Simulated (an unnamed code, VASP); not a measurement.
## Two plane-wave programs on BiW2

```
CELL_PARAMETERS angstrom
0.00000 3.13236 3.13236
3.13236 0.00000 3.13236
3.13236 3.13236 0.00000
ATOMIC_POSITIONS crystal
Bi 0.00000 0.00000 0.00000
W 0.25000 0.25000 0.25000
W 0.75000 0.75000 0.75000
```

Alike in both runs: task relaxation of cell and atoms; functional PBE; k mesh 6 × 6 × 6; occupations gaussian, width 0.1 eV; no spin polarisation.

|  | VASP | unnamed code |
| --- | --- | --- |
| version | VASP 6.6.1 | unnamed code |
| potentials or method | VASP PAW PBE potentials, release 64 (Bi_d, W_sv) | scalar-relativistic, plane waves, PAW |
| plane-wave cutoff (eV) | 600 | 420 |
| valence electrons in the cell | 43 | 43 |

```csv
,VASP,unnamed code,unnamed code less VASP
"gap on the k mesh at the Fermi level, each at its own relaxed structure (eV)",none,none,-
relaxed volume (Å³/atom),21.88,21.87,-0.010
relaxed length of the cell vector where the two differ most in proportion (Å),4.528,4.527,-0.0007
```

A gap of «none» marks a metal or a gap that the smearing closes.

Spin-orbit coupling is off throughout. Noted on VASP's run: the highest band isn't always empty, so the run may have too few bands.

Time and hardware:

|  | VASP | unnamed code |
| --- | --- | --- |
| wall time | not given | 11 s |
| run on | 1 core | 1 thread |
| processor | virtual AMD Turin | AMD EPYC 7R43 (Zen 3) |
| launch command | `mpirun -np 1 vasp_std > vasp.out` | `dft run input.yaml --threads 1 --pin off --max-ram 2560MiB --backend cpu --events-out ev --progress --plain --runs-dir out` |

Each run was timed once on a host shared with other jobs, which can slow it. The unnamed code's time covers its whole relaxation, of 5 steps. The unnamed code was a development build.

Checking the settings:

There is a warning in the output of the VASP run above:

```
Your highest band is occupied at some k-points! Unless you are
performing a calculation for an insulator or semiconductor, without
unoccupied bands, you have included TOO FEW BANDS!! Please increase
the parameter NBANDS in file INCAR to ensure that the highest band
is unoccupied at all k-points. It is always recommended to include
a few unoccupied bands to accelerate the convergence of
molecular-dynamics runs (even for insulators or semiconductors),
since the presence of unoccupied bands improves wavefunction
prediction and helps to suppress 'band-crossings'.
```

With 25 bands the highest one wasn't always empty. A run without an empty band can't tell whether further states should be occupied, and if they should, its results are off.

So the calculation was run again with this line in the INCAR, all else as before:

```
NBANDS = 35
```

The warning no longer appears.

|  | first run | second run |
| --- | --- | --- |
| relaxed volume per atom (Å³) | 21.88 | 21.88 |
| relaxed length of the first cell vector (Å) | 4.528 | 4.528 |

Here the values hardly move, which could only be known by checking.

Both runs used VASP 6.6.1, the later one in a build with local bug fixes.
